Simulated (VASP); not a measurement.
# How uniaxial stress along [001] changes Au

How do stress and energy of Au follow uniaxial stress along [001]?

Main program and level: VASP 6.6.1; PBEsol; plane waves and PAW (Au), in the first sound run; inputs show where later runs differ.

### Step 1. Starting point

Symmetry: Fm-3m, No. 225, cubic system. The conventional cell has a = 4.080 Å, b = 4.080 Å, c = 4.080 Å, α = 90.00°, β = 90.00°, γ = 90.00°. Au has 12 Au at 2.88 Å nearest.

### Step 2. Relax the crystal, PBEsol

The series starts from the cell that this level prefers, so that zero strain is near zero stress.

Level: PBEsol; plane waves and PAW (Au).

INCAR reads:

```
SYSTEM = Au
PREC = Accurate
ENCUT = 450
EDIFF = 1E-07
NELM = 120
ISMEAR = 1
SIGMA = 0.15
LREAL = .FALSE.
ALGO = Normal
GGA = PS
NBANDS = 11
LASPH = .TRUE.
LORBIT = 11
LWAVE = .FALSE.
LCHARG = .FALSE.
KPAR = 8
IBRION = 2
NSW = 40
ISIF = 3
EDIFFG = -0.005
POTIM = 0.4
```

POSCAR reads:

```
Au
1.0
    0.0000000000      2.0400000000      2.0400000000
    2.0400000000      0.0000000000      2.0400000000
    2.0400000000      2.0400000000      0.0000000000
Au
1
Direct
    0.0000000000      0.0000000000      0.0000000000
```

KPOINTS reads:

```
Automatic mesh
0
Gamma
25 25 25
0 0 0
```

PAW data sets: Au (PBE family, release 64).

Started as:

```console
mpirun -np 8 vasp_std
```

What it wrote:

```text
[banner, memory and clock lines left out]
running    8 mpi-ranks, on    1 nodes
[...]
|                                                                             |
|           W    W    AA    RRRRR   N    N  II  N    N   GGGG   !!!           |
|           W    W   A  A   R    R  NN   N  II  NN   N  G    G  !!!           |
|           W    W  A    A  R    R  N N  N  II  N N  N  G       !!!           |
|           W WW W  AAAAAA  RRRRR   N  N N  II  N  N N  G  GGG   !            |
|           WW  WW  A    A  R   R   N   NN  II  N   NN  G    G                |
|           W    W  A    A  R    R  N    N  II  N    N   GGGG   !!!           |
|                                                                             |
|     For optimal performance we recommend to set                             |
|       NCORE = 2 up to number-of-cores-per-socket                            |
|     NCORE specifies how many cores store one orbital (NPAR=cpu/NCORE).      |
|     This setting can greatly improve the performance of VASP for DFT.       |
[...]
DAV:   2    -0.392253276405E+01    0.35340E-03   -0.10706E-03 10385   0.274E-01    0.480E-02
DAV:   3    -0.392251600999E+01    0.16754E-04   -0.64141E-05 11351   0.650E-02    0.347E-02
DAV:   4    -0.392251432790E+01    0.16821E-05   -0.25816E-06 10700   0.117E-02    0.760E-04
DAV:   5    -0.392251428037E+01    0.47532E-07   -0.43753E-08  8373   0.184E-03
   2 F= -.39225143E+01 E0= -.39222491E+01  d E =0.254029E-05
 trial-energy change:    0.000003  1 .order    0.000001   -0.000026    0.000029
 step:   0.4429(harm=  0.4753)  dis= 0.00000  next Energy=    -3.922522 (dE=-0.564E-05)
[...]
N       E                     dE             d eps       ncg     rms          rms(c)
DAV:   1    -0.392263721498E+01   -0.12289E-03   -0.21182E-03 10472   0.450E-01    0.638E-02
DAV:   2    -0.392252546411E+01    0.11175E-03   -0.33218E-04 10346   0.153E-01    0.265E-02
DAV:   3    -0.392252149320E+01    0.39709E-05   -0.19923E-05 11351   0.362E-02    0.192E-02
DAV:   4    -0.392252242190E+01   -0.92870E-06   -0.81406E-07 10673   0.655E-03    0.589E-04
DAV:   5    -0.392252244419E+01   -0.22291E-07   -0.13026E-08  5920   0.103E-03
   3 F= -.39225224E+01 E0= -.39222574E+01  d E =-.562353E-05
[...]
reached required accuracy - stopping structural energy minimisation
```

It took 16 s on 8 MPI ranks of Intel Xeon Platinum 8124M at 3.00GHz (Skylake/Cascade Lake), shared host; peak memory 1.4 GiB.

The logs omit lines about the potential files and the build; timing stands in the text.

OUTCAR, selected parts (step 2):

```text
  Total        0.0004655      0.0004655      0.0004655     -0.0000000     -0.0000000     -0.0000000
  in kB        0.0438886      0.0438886      0.0438886     -0.0000000     -0.0000000     -0.0000000
  external PRESSURE =       0.0438886 kB  Pullay stress =       0.0000000 kB

 POSITION                                       TOTAL-FORCE (eV/Angst)
 -----------------------------------------------------------------------------------
      0.00000      0.00000      0.00000         0.000000      0.000000      0.000000
 -----------------------------------------------------------------------------------
    total drift:                                0.000000      0.000000      0.000000

  FREE ENERGIE OF THE ION-ELECTRON SYSTEM (eV)
  ---------------------------------------------------
  free  energy   TOTEN  =        -3.9225224442 eV

  energy  without entropy=       -3.9217273510  energy(sigma->0) =       -3.92225741

 reached required accuracy - stopping structural energy minimisation

[... 3 further parts left out ...]
[key lines of the parts left out:]
E-fermi :   9.3615
```

Numbers from this step:

| Property | Result |
| --- | --- |
| energy(sigma→0) of the program | -3.9223 eV |
| stress, compression positive | xx, yy, zz 0.00, 0.00, 0.00 GPa |
| volume | 16.992 Å³ |
| ionic steps | 3 |

### Step 3. Strain across the axis, PBEsol

One member in full: the axis is strained by -2 %, and the two directions across it are strained alike until their mean stress is under 0.012 GPa or five steps are spent.

This step took 3 runs, each at a new trial strain with the atoms of the one before; the last is shown.

Level: PBEsol; plane waves and PAW (Au).

Edit INCAR of step 2 so:

```diff
@@ -15,7 +15,7 @@
 LCHARG = .FALSE.
-KPAR = 8
-IBRION = 2
-NSW = 40
-ISIF = 3
-EDIFFG = -0.005
-POTIM = 0.4
+KPAR = 2
+IBRION = 1
+NSW = 25
+ISIF = 2
+EDIFFG = -0.004
+POTIM = 0.3
```

POSCAR reads:

```
Au
1.0
    0.0000000000      2.0613317930      1.9997113760
    2.0613317930      0.0000000000      1.9997113760
    2.0613317930      2.0613317930      0.0000000000
Au
1
Direct
    0.0000000000      0.0000000000      0.0000000000
```

KPOINTS is that of step 2.

Started as:

```console
mpirun -np 2 vasp_std
```

What it wrote:

```text
[banner, memory and clock lines left out]
running    2 mpi-ranks, on    1 nodes
[...]
[... a notice as in an earlier step ...]

 LDA part: xc-table for (Slater+PW92), standard interpolation
 POSCAR, INCAR and KPOINTS ok, starting setup
[...]
entering main loop
       N       E                     dE             d eps       ncg     rms          rms(c)
DAV:   1     0.408941598990E+02    0.40894E+02   -0.51778E+03 28418   0.783E+02
DAV:   2    -0.375971317074E+01   -0.44654E+02   -0.42023E+02 29282   0.177E+02
DAV:   3    -0.426159116606E+01   -0.50188E+00   -0.50134E+00 30001   0.184E+01
DAV:   4    -0.426319248826E+01   -0.16013E-02   -0.16012E-02 29107   0.121E+00
[...]
DAV:  10    -0.392263607748E+01   -0.35007E-05   -0.11532E-06 29072   0.918E-03    0.145E-03
DAV:  11    -0.392263618003E+01   -0.10255E-06   -0.55266E-08 18357   0.207E-03    0.357E-04
DAV:  12    -0.392263616072E+01    0.19313E-07   -0.38969E-09 14669   0.598E-04
   1 F= -.39226362E+01 E0= -.39225791E+01  d E =-.392264E+01
 BRION: g(F)=  0.120E-62 g(S)=  0.000E+00
 reached required accuracy - stopping structural energy minimisation
```

Elapsed: 56 s, on 2 MPI ranks; peak memory 0.51 GiB.

OUTCAR, selected parts (step 3):

```text
  Total       -0.0009562     -0.0009562      0.0028135      0.0000000      0.0000000      0.0000000
  in kB       -0.0901506     -0.0901506      0.2652587      0.0000000      0.0000000      0.0000000
  external PRESSURE =       0.0283192 kB  Pullay stress =       0.0000000 kB

 POSITION                                       TOTAL-FORCE (eV/Angst)
 -----------------------------------------------------------------------------------
      0.00000      0.00000      0.00000        -0.000000      0.000000     -0.000000
 -----------------------------------------------------------------------------------
    total drift:                                0.000000      0.000000      0.000000

  FREE ENERGIE OF THE ION-ELECTRON SYSTEM (eV)
  ---------------------------------------------------
  free  energy   TOTEN  =        -3.9226361607 eV

  energy  without entropy=       -3.9224650260  energy(sigma->0) =       -3.92257912

[... 1 part as in an earlier step ...]

[... 3 further parts left out ...]
[key lines of the parts left out:]
E-fermi :   9.3498
```

Read from the output:

| Item | Value |
| --- | --- |
| energy(sigma→0) of the program | -3.9226 eV |
| stress, compression positive | xx, yy, zz -0.01, -0.01, 0.03 GPa |
| ionic steps | 1 |

### Step 4. All members

The other members went through these steps as far as the tables show, with the same cutoff and, step by step, the same mesh; 24 runs are not shown. The session took 0.77 core hours (wall time by ranks) on a shared machine.

| strain along the axis (%) | strain across the axis (%) | stress along the axis, tension positive (GPa) | energy above the unstrained row, extrapolated to no smearing (meV/atom) |
| --- | --- | --- | --- |
| -2.000 | 1.020 | -0.027 | -0.319 |
| -1.500 | 0.769 | 0.061 | -0.244 |
| -1.000 | 0.515 | 0.085 | -0.127 |
| -0.500 | 0.258 | ? | ? |
| 0 | 0.000 | -0.007 | 0.000 |
| 0.500 | -0.249 | -0.029 | -0.031 |
| 1.000 | -0.490 | 0.020 | -0.095 |
| 1.500 | -0.715 | 0.180 | -0.112 |
| 2.000 | -0.927 | 0.437 | -0.005 |

### Step 5. Stress from the known rows

Fitting a parabola to the 8 known rows (e: strain in %) gives stress = 0.05936 e² + 0.06986 e − 0.02384 in GPa; the residuals are 0.076 GPa r.m.s.

At e = -0.5 this predicts -0.044 GPa.

### Step 6. The withheld row

The calculation gives 0.053 GPa, so the prediction is 0.097 GPa too low, within twice the residual of the fit.

A cubic through all rows gives a slope of stress over strain of -8 GPa at zero strain, with a standard error of 1 GPa, and the curvature of the energy gives -24 GPa for the same modulus. The two lie too far apart for these rows to fix the modulus or the ratio of the strains; the cause was not tested.

### Step 7. Outcome

- error of the predicted stress: -0.097 GPa
- Young's modulus along the axis: not fixed by these rows

**Reading.** These are static values: temperature and zero-point motion are left out. In a metal the slopes also depend on mesh and smearing, which were held through the series.

### Correction: too coarse a k mesh for gold's stiffness

The series has a 25×25×25 mesh. That is ample for the volume, but this strain is nearly a pure shear, against which gold is soft. The stresses are then so small that the error of sampling the Fermi surface, which changes as the strain moves states across it, is as large as they are.

The reruns have denser meshes. Each takes two single points, with the unstrained crystal stretched and compressed by 1 % along the axis alone. Their stresses along and across it give the cubic crystal's bulk modulus B and its shear modulus G for that direction, and the Young's modulus is 9BG/(3B + G). Changes from the first run's INCAR to the rerun's:

```diff
-IBRION = 1
-NSW = 25
-EDIFFG = -0.004
-POTIM = 0.3
```

The rerun's KPOINTS:

```
Automatic mesh
0
Gamma
56 56 56
0 0 0
```

Started by `mpirun -np 4 vasp_std`, the last run ends with:

```text
DAV:  10    -0.392299143305E+01   -0.32958E-05   -0.11709E-06352072   0.849E-03    0.122E-03
DAV:  11    -0.392299153619E+01   -0.10315E-06   -0.66031E-08238712   0.211E-03    0.415E-04
DAV:  12    -0.392299152136E+01    0.14829E-07   -0.40166E-09185244   0.562E-04
   1 F= -.39229915E+01 E0= -.39229640E+01  d E =-.826510E-04
```

The runs side by side (the first runs are the series' rows at ±1 %):

| run | k mesh | Young's modulus (GPa) | ratio of the strains | wall time |
| --- | --- | --- | --- | --- |
| first runs | 25×25×25 | -3 | -0.50 | 1.8 min on 2 ranks, 2 runs |
| the same again | 25×25×25 | -3 | -0.50 | 71 s on 2 ranks, 2 runs |
| test | 32×32×32 | 65 | -0.44 | 96 s on 2 ranks, 2 runs |
| test | 38×38×38 | 41 | -0.46 | 3.6 min on 2 ranks, 2 runs |
| test | 44×44×44 | 36 | -0.47 | 4.7 min on 2 ranks, 2 runs |
| test | 50×50×50 | 31 | -0.47 | 5.1 min on 2 ranks, 2 runs |
| rerun | 56×56×56 | 35 | -0.47 | 10 min on 4 ranks, 2 runs |

The last three rows agree within 0.01 in the ratio of the strains and 5 GPa, so the tabulated values have converged to about that. The first runs were on 2 MPI ranks of Intel Xeon Platinum 8124M at 3.00GHz (Skylake/Cascade Lake), shared host. The later ones used another build of VASP 6.6.1, on AMD EPYC (Zen 3 and Zen 4) in virtual machines on shared hosts, so their times compare only roughly.

Young's modulus goes from -3 to 35 GPa. The stresses and energies of the first series, and any modulus or ratio taken from them, are spoilt by the mesh and aren't gold's.

Each row was also run again on the 56×56×56 mesh, with its free strain moved until the stress in that direction was at most 0.006 GPa (18 single points, 4.4 core hours). Stresses are along the imposed strain, tension positive, and energies are above the row of zero strain:

| imposed strain (%) | free strain, first (%) | again | stress, first (GPa) | again | energy, first (meV/atom) | again |
| --- | --- | --- | --- | --- | --- | --- |
| -2.00 | 1.02 | 0.97 | -0.03 | -0.65 | -0.32 | 0.66 |
| -1.50 | 0.77 | 0.73 | 0.06 | -0.49 | -0.24 | 0.35 |
| -1.00 | 0.52 | 0.48 | 0.08 | -0.33 | -0.13 | 0.16 |
| -0.50 | 0.26 | 0.25 | 0.05 | -0.17 | -0.04 | 0.04 |
| 0.00 | 0.00 | 0.01 | -0.01 | 0.00 | 0.00 | 0.00 |
| 0.50 | -0.25 | -0.22 | -0.03 | 0.18 | -0.03 | 0.04 |
| 1.00 | -0.49 | -0.45 | 0.02 | 0.38 | -0.10 | 0.16 |
| 1.50 | -0.72 | -0.67 | 0.18 | 0.62 | -0.11 | 0.40 |
| 2.00 | -0.93 | -0.88 | 0.44 | 0.88 | -0.01 | 0.77 |

[Lines on the potential files, build, host, timing and source positions are cut from VASP's logs without a mark.]

[Logs are printed without paths, hosts, clocks, repeated set-up lines and the standing remarks that a program may print on its own settings, such as how far it seeks lower states.]

[Hosts, paths, dates, database ids (printed as entryN), source tags and the programs' standing remarks are cut or masked in the printed files.]

[In band tables of VASP the shares of atoms and orbitals are scaled to a sum of 1 inside the atoms' spheres.]
